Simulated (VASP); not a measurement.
# TePb (F-43m) in VASP: G0W0 quasiparticle levels with LDA

Aim: the G0W0 quasiparticle levels of TePb with LDA.

Program: VASP 6.6.1. These are calculated values, not measurements. Logs are shortened: lines on timing, memory, paths and dates and some standing lists are left out, and cuts for length are marked.

### 1 The cell of the first run

The structure is cubic, space group F-43m (No. 216). The conventional cell has a = 7.283 Å, b = 7.283 Å, c = 7.283 Å, α = 90.00°, β = 90.00°, γ = 90.00°. Within 4.1 Å of Pb (site symmetry -43m) lie 4 Te at 3.15 Å. Within 4.1 Å of Te (site symmetry -43m) lie 4 Pb at 3.15 Å.

### 2 G0W0 quasiparticle levels, LDA

POSCAR reads:

```
TePb
1.0
    0.0000000000      3.6414940692      3.6414940692
    3.6414940692      0.0000000000      3.6414940692
    3.6414940692      3.6414940692      0.0000000000
Pb Te
1 1
Direct
    0.0000000000      0.0000000000      0.0000000000
    0.2500000000      0.2500000000      0.2500000000
```

INCAR.step1 reads:

```
SYSTEM = TePb
PREC     = Accurate       ! precision mode
ENCUT    = 500            ! plane-wave cutoff, eV
EDIFF    = 1E-8           ! SCF threshold, eV
ISMEAR   = 0              ! smearing method
SIGMA    = 0.01           ! smearing width, eV
LREAL    = .False.        ! projectors in reciprocal space
LASPH    = .True.         ! aspherical terms in the spheres
NELM     = 80             ! most SCF steps
ALGO     = Normal         ! electronic algorithm
LWAVE    = .True.         ! write WAVECAR
LCHARG   = .False.        ! write CHGCAR
```

INCAR.step2 reads:

```
SYSTEM = TePb
PREC     = Accurate       ! precision mode
ENCUT    = 500            ! plane-wave cutoff, eV
EDIFF    = 1E-8           ! SCF threshold, eV
ISMEAR   = 0              ! smearing method
SIGMA    = 0.01           ! smearing width, eV
LREAL    = .False.        ! projectors in reciprocal space
LASPH    = .True.         ! aspherical terms in the spheres
NELM     = 1              ! most SCF steps
ALGO     = Exact          ! electronic algorithm
LWAVE    = .True.         ! write WAVECAR
LCHARG   = .False.        ! write CHGCAR
NBANDS   = 139            ! bands
LOPTICS  = .True.         ! frequency-dependent dielectric function
ISTART   = 1
```

INCAR.step3 reads:

```
SYSTEM = TePb
PREC     = Accurate       ! precision mode
ENCUT    = 500            ! plane-wave cutoff, eV
EDIFF    = 1E-8           ! SCF threshold, eV
ISMEAR   = 0              ! smearing method
SIGMA    = 0.01           ! smearing width, eV
LREAL    = .False.        ! projectors in reciprocal space
LASPH    = .True.         ! aspherical terms in the spheres
ALGO     = EVGW0          ! electronic algorithm
LWAVE    = .False.        ! write WAVECAR
LCHARG   = .False.        ! write CHGCAR
NELMGW   = 1            
NBANDS   = 139            ! bands
ENCUTGW  = 60             ! cutoff of the response function
NOMEGA   = 48             ! frequency points
PRECFOCK = Fast         
ISTART   = 1            
NBANDSGW = 19
```

KPOINTS reads:

```
Automatic mesh
0
Gamma
  2 2 2
  0 0 0
```

Potentials or basis: VASP PAW LDA potentials, release 64 (Pb_d_GW, Te_GW).

The run is started by

```sh
$ cat potpaw_LDA.64/Pb_d_GW/POTCAR potpaw_LDA.64/Te_GW/POTCAR > POTCAR
$ cp INCAR.step1 INCAR
$ mpirun -np 1 vasp_std > vasp.out
$ cp INCAR.step2 INCAR
$ mpirun -np 1 vasp_std > vasp.out
$ cp INCAR.step3 INCAR
$ mpirun -np 1 vasp_std > vasp.out
```

OUTCAR:

```text
SYSTEM = TePb
   PREC = Accurate
   ENCUT = 500
   EDIFF = 1E-8
   ISMEAR = 0
   LREAL = .False.
   LASPH = .True.
   NELMGW = 1
   ENCUTGW = 60
   PRECFOCK = Fast
   ISTART = 1

 ion  position               nearest neighbor table
   1  0.000  0.000  0.000-   2 3.15   2 3.15   2 3.15   2 3.15
   2  0.250  0.250  0.250-   1 3.15   1 3.15   1 3.15   1 3.15

  LATTYP: Found a face centered cubic cell.
 ALAT       =     7.2829881384

  Lattice vectors:

 A1 = (   0.0000000000,   3.6414940692,   3.6414940692)
 A2 = (   3.6414940692,   0.0000000000,   3.6414940692)
 A3 = (   3.6414940692,   3.6414940692,   0.0000000000)

Analysis of symmetry for initial positions (statically):
=====================================================================
 Subroutine PRICEL returns:
 Original cell was already a primitive cell.

 Routine SETGRP: Setting up the symmetry group for a
 face centered cubic supercell.

 Subroutine GETGRP returns: Found 24 space group operations
 (whereof 24 operations were pure point group operations)
 out of a pool of 48 trial point group operations.

The static configuration has the point symmetry T_d .

Analysis of symmetry for dynamics (positions and initial velocities):
=====================================================================
 Subroutine PRICEL returns:
 Original cell was already a primitive cell.

 Routine SETGRP: Setting up the symmetry group for a
 face centered cubic supercell.

 Subroutine GETGRP returns: Found 24 space group operations
 (whereof 24 operations were pure point group operations)
 out of a pool of 48 trial point group operations.

The dynamic configuration has the point symmetry T_d .

 Subroutine INISYM returns: Found 24 space group operations
 (whereof 24 operations are pure point group operations),
 and found     1 'primitive' translations

----------------------------------------------------------------------------------------

                                     Primitive cell

  volume of cell :      96.5759

  direct lattice vectors                    reciprocal lattice vectors
     0.000000000  3.641494069  3.641494069    -0.137306279  0.137306279  0.137306279
     3.641494069  0.000000000  3.641494069     0.137306279 -0.137306279  0.137306279
     3.641494069  3.641494069  0.000000000     0.137306279  0.137306279 -0.137306279

  length of vectors
     5.149850300  5.149850300  5.149850300     0.237821451  0.237821451  0.237821451

  position of ions in fractional coordinates (direct lattice)
     0.000000000  0.000000000  0.000000000
     0.250000000  0.250000000  0.250000000

  ion indices of the primitive-cell ions
   primitive index   ion index
                 1           1
                 2           2

----------------------------------------------------------------------------------------

 KPOINTS: Automatic mesh

Automatic generation of k-mesh.
 Grid dimensions read from file:
 generate k-points for:    2    2    2

 Generating k-lattice:

  Cartesian coordinates                     Fractional coordinates (reciprocal lattice)
    -0.068653139  0.068653139  0.068653139     0.500000000  0.000000000  0.000000000
     0.068653139 -0.068653139  0.068653139     0.000000000  0.500000000  0.000000000
     0.068653139  0.068653139 -0.068653139     0.000000000  0.000000000  0.500000000

  Length of vectors
     0.118910726  0.118910726  0.118910726

  Shift w.r.t. Gamma in fractional coordinates (k-lattice)
     0.000000000  0.000000000  0.000000000

 Subroutine IBZKPT returns following result:
 ===========================================

 Found      3 irreducible k-points:

 Following reciprocal coordinates:
            Coordinates               Weight
  0.000000  0.000000  0.000000      1.000000
  0.500000  0.000000  0.000000      4.000000
  0.500000  0.500000  0.000000      3.000000
   k-points           NKPTS =      3   k-points in BZ     NKDIM =      8   number of bands    NBANDS=    139
   number of dos      NEDOS =    301   number of ions     NIONS =      2
   total plane-waves  NPLWV =  64000
   dimension x,y,z NGX =    40 NGY =   40 NGZ =   40
   dimension x,y,z NGXF=    80 NGYF=   80 NGZF=   80
   ions per type =               1   1
   NGX,Y,Z   is equivalent  to a cutoff of  12.91, 12.91, 12.91 a.u.
   NGXF,Y,Z  is equivalent  to a cutoff of  25.83, 25.83, 25.83 a.u.
 SYSTEM =  TePb
   PREC   = accura    normal or accurate (medium, high low for compatibility)
   ISTART =      1    job   : 0-new  1-cont  2-samecut
   ICHARG =      0    charge: 1-file 2-atom 10-const
   ISPIN  =      1    spin polarized calculation?
   LNONCOLLINEAR =      F non collinear calculations
   LSORBIT =      F    spin-orbit coupling
   LASPH  =      T    aspherical Exc in radial PAW
   ENCUT  =  500.0 eV  36.75 Ry    6.06 a.u.   9.39  9.39  9.39*2*pi/ulx,y,z
   NELM   =     60;   NELMIN=  2; NELMDL=  0     # of ELM steps
   EDIFF  = 0.1E-07   stopping-criterion for ELM
   LREAL  =      F    real-space projection
   EDIFFG = 0.1E-06   stopping-criterion for IOM
   NSW    =      0    number of steps for IOM
   IBRION =     -1    ionic relax: 0-MD 1-quasi-New 2-CG
   NFREE  =      0    steps in history (QN), initial steepest desc. (CG)
   ISIF   =      0    stress and relaxation
   ISYM   =      3    0-nonsym 1-usesym 2-fastsym
   POTIM  = 0.5000    time-step for ionic-motion
   TEBEG  =    0.0;   TEEND  =   0.0 temperature during run
   PSTRESS=    0.0 pullay stress
   NELECT =      22.0000    total number of electrons
   NUPDOWN=      -1.0000    fix difference up-down
   EMIN   =  10.00;   EMAX   =-10.00  energy-range for DOS
   EFERMI =   0.00;   METHOD = LEGACY
   ISMEAR =     0;   SIGMA  =   0.01  broadening in eV -4-tet -1-fermi 0-gaus
   EFERMI_NEDOS =   21; number of points for ismear=-14 and -15
   IALGO  =     38    algorithm
   IMIX   =      4    mixing-type and parameters
     AMIX     =   0.40;   BMIX     =  1.00
     AMIX_MAG =   1.60;   BMIX_MAG =  1.00
  volume/ion in A,a.u.               =      48.29       325.86
  Fermi-wavevector in a.u.,A,eV,Ry     =   0.999830  1.889405 13.601198  0.999660
  Thomas-Fermi vector in A             =   2.132146
   LORBIT       =      0    0 simple, 1 ext, 2 COOP (PROOUT), +10 PAW based schemes
   GGA     = CA    functional components
   LHFCALC =     T    Hartree Fock is set to
   PRECFOCK=fast      Normal, Fast or Accurate (Low or Medium for compatibility)
   ENCUT4O =  -1.0   cutoff for four orbital integrals eV
   NKREDX  =     1    reduce k-point grid by
   NKREDY  =     1    reduce k-point grid by
   NKREDZ  =     1    reduce k-point grid by
   AEXX    =    1.0000 exact exchange contribution
   HFSCREEN=    0.0000 screening length (either q_TF or 0.3 A-1)
   HFSCREENC=   0.0000 screening length for correlation (either q_TF or 0.3 A-1)
   ENCUTFOCK=  -1.0 apply spherical cutoff to Coloumb kernel
   IVDW    =     0    specifies the selected vdW correction
   LEPSILON=     F    determine dielectric tensor
   LRPA    =     F    only Hartree local field effects (RPA)
   LRPAFORCE           =     F    calculate RPA forces
   ENCUTGW             =  60.0    cutoff for response function in eV
   ENCUTGWSOFT         =  48.0    soft cutoff for Coulomb kernel in GW response function in eV
   ENCUTLF             =  -1.0    cutoff for local field effects
   NELMGW              =     1    number of iterations in solving QP/BSE equation
   NELMHF              =     1    number of iterations in the inner HF iteration
   NKREDLFX            =     1    NKREDLFY  =   1   NKREDLFZ  =   1
 non-spin polarized calculation
 Gauss-broadening in eV      SIGMA  =   0.01
  energy-cutoff  :      500.00
  volume of cell :       96.58
 maximum number of plane-waves:      2452
 NGX is ok and might be reduce to    40
  NGX = 20; NGY = 20; NGZ = 20
   NGX = 19   NGY = 19   NGZ = 19
 maximum number of plane-waves:       113
 NGX is ok and might be reduce to    14

 QP shifts <psi_nk| G(iteration)W_0 |psi_nk>: iteration 1
 for sc-GW calculations column KS-energies equals QP-energies in previous step
 and V_xc(KS)=  KS-energies - (<T + V_ion + V_H > + <T+V_H+V_ion>^1  + <V_x>^1)

 k-point   1 :       0.0000    0.0000    0.0000
  band No.  KS-energies  QP-energies   sigma(KS)   V_xc(KS)     V^pw_x(r,r')   Z            occupation Imag(sigma)

      1    -137.5366    -166.0475     -29.9267       6.2364     -36.1314       0.7884       2.0000       1.2784
      2     -15.4349     -24.4466     -20.9858      -9.8504     -25.2833       0.8093       2.0000       1.2122
      3     -15.4349     -24.4466     -20.9858      -9.8504     -25.2833       0.8093       2.0000       1.2122
      4     -15.4349     -24.4466     -20.9858      -9.8504     -25.2833       0.8093       2.0000       1.2122
      5     -15.4089     -24.4372     -20.9844      -9.8311     -25.2602       0.8095       2.0000       1.1901
      6     -15.4089     -24.4372     -20.9844      -9.8311     -25.2602       0.8095       2.0000       1.1901
[... 11 lines left out ...]
     18       9.2458      10.2049      -5.0663      -6.1696      -1.6787       0.8693       0.0000      -0.9388
     19       9.2458      10.2049      -5.0663      -6.1696      -1.6787       0.8693       0.0000      -0.9388

 k-point   2 :       0.5000    0.0000    0.0000
  band No.  KS-energies  QP-energies   sigma(KS)   V_xc(KS)     V^pw_x(r,r')   Z            occupation Imag(sigma)

      1    -137.5367    -166.0783     -29.9266       6.2359     -36.1313       0.7893       2.0000       1.2784
      2     -15.4446     -24.4302     -20.9481      -9.8565     -25.2556       0.8101       2.0000       1.2219
      3     -15.4303     -24.4248     -20.9898      -9.8505     -25.2851       0.8075       2.0000       1.2080
      4     -15.4303     -24.4248     -20.9898      -9.8505     -25.2851       0.8075       2.0000       1.2080
      5     -15.4082     -24.3957     -20.9861      -9.8321     -25.2619       0.8058       2.0000       1.1895
      6     -15.4082     -24.3957     -20.9861      -9.8321     -25.2619       0.8058       2.0000       1.1895
[... 11 lines left out ...]
     18       8.7109       9.7596      -6.3481      -7.5693      -2.9471       0.8588       0.0000      -0.9082
     19      10.2230      11.2587      -6.6332      -7.8391      -3.0515       0.8588       0.0000      -0.9730

 k-point   3 :       0.5000    0.5000    0.0000
  band No.  KS-energies  QP-energies   sigma(KS)   V_xc(KS)     V^pw_x(r,r')   Z            occupation Imag(sigma)

      1    -137.5367    -166.1805     -29.9265       6.2359     -36.1312       0.7921       2.0000       1.2784
      2     -15.4536     -24.4393     -20.9283      -9.8572     -25.2426       0.8116       2.0000       1.2300
      3     -15.4246     -24.3952     -20.9989      -9.8526     -25.2923       0.8048       2.0000       1.2035
      4     -15.4246     -24.3952     -20.9989      -9.8526     -25.2923       0.8048       2.0000       1.2035
      5     -15.4121     -24.4433     -20.9779      -9.8297     -25.2558       0.8101       2.0000       1.1932
      6     -15.4061     -24.3754     -20.9881      -9.8323     -25.2634       0.8040       2.0000       1.1886
[... 11 lines left out ...]
     18      10.1145      11.1713      -6.5557      -7.7872      -3.0903       0.8581       0.0000      -0.9124
     19      10.1309      11.4175      -6.5640      -8.0733      -2.9235       0.8525       0.0000      -0.9477
```

Wall time 2.8 min (1 thread of Intel Xeon Platinum 8259CL at 2.50GHz (Skylake/Cascade Lake), shared host); peak memory 0.83 GiB.

Results:

```
Band gap on the k mesh, mean-field level : 1.07 eV, direct
Quasiparticle gap                        : 2.57 eV
Least direct quasiparticle gap           : 2.57 eV
```

Caveat: the k points lie up to 0.75 Å⁻¹ apart; screening cutoff and mesh are small and nothing is extrapolated, so the quasiparticle values aren't converged; spin-orbit coupling is left out, which moves the levels of the heavy elements. A k mesh can miss the band edges.

Checking the settings:

The output of the VASP run above holds a warning:

```
Automatic setting of frequency mesh for GW failed. Frequency mesh
properly not suitable for determining QP energies. Consider
increasing number of kpoints.
```

The frequency grid, with NOMEGA = 48 and OMEGAMAX left to VASP, is too coarse for a Kohn–Sham gap of 1.07 eV. The warning speaks of k-points, but it appears when OMEGAMAX/NOMEGA is more than about half the Kohn–Sham gap, and a denser frequency grid ends it on the same k mesh.

The run was repeated with these lines in the INCAR, all else as before:

```
NOMEGA = 96
OMEGAMAX = 30
```

The warning no longer appears. A third run, with NOMEGA = 192, tests whether that is enough.

|  | first run | second run | third run |
| --- | --- | --- | --- |
| quasiparticle gap (eV) | 2.57 | 1.59 | 1.57 |

The coarse grid made the gap 0.98 eV wider than the second run's. Refining further moves it by only 0.02 eV, so about 1.57 eV is the value to keep from these settings. The k mesh, the bands and the response cutoff are unchanged, so this says nothing about their convergence.

All runs used VASP 6.6.1, the later ones in a build with local bug fixes that don't change this comparison. The second took 71 s on one core of an Intel Xeon 6975P-C, on a shared host.
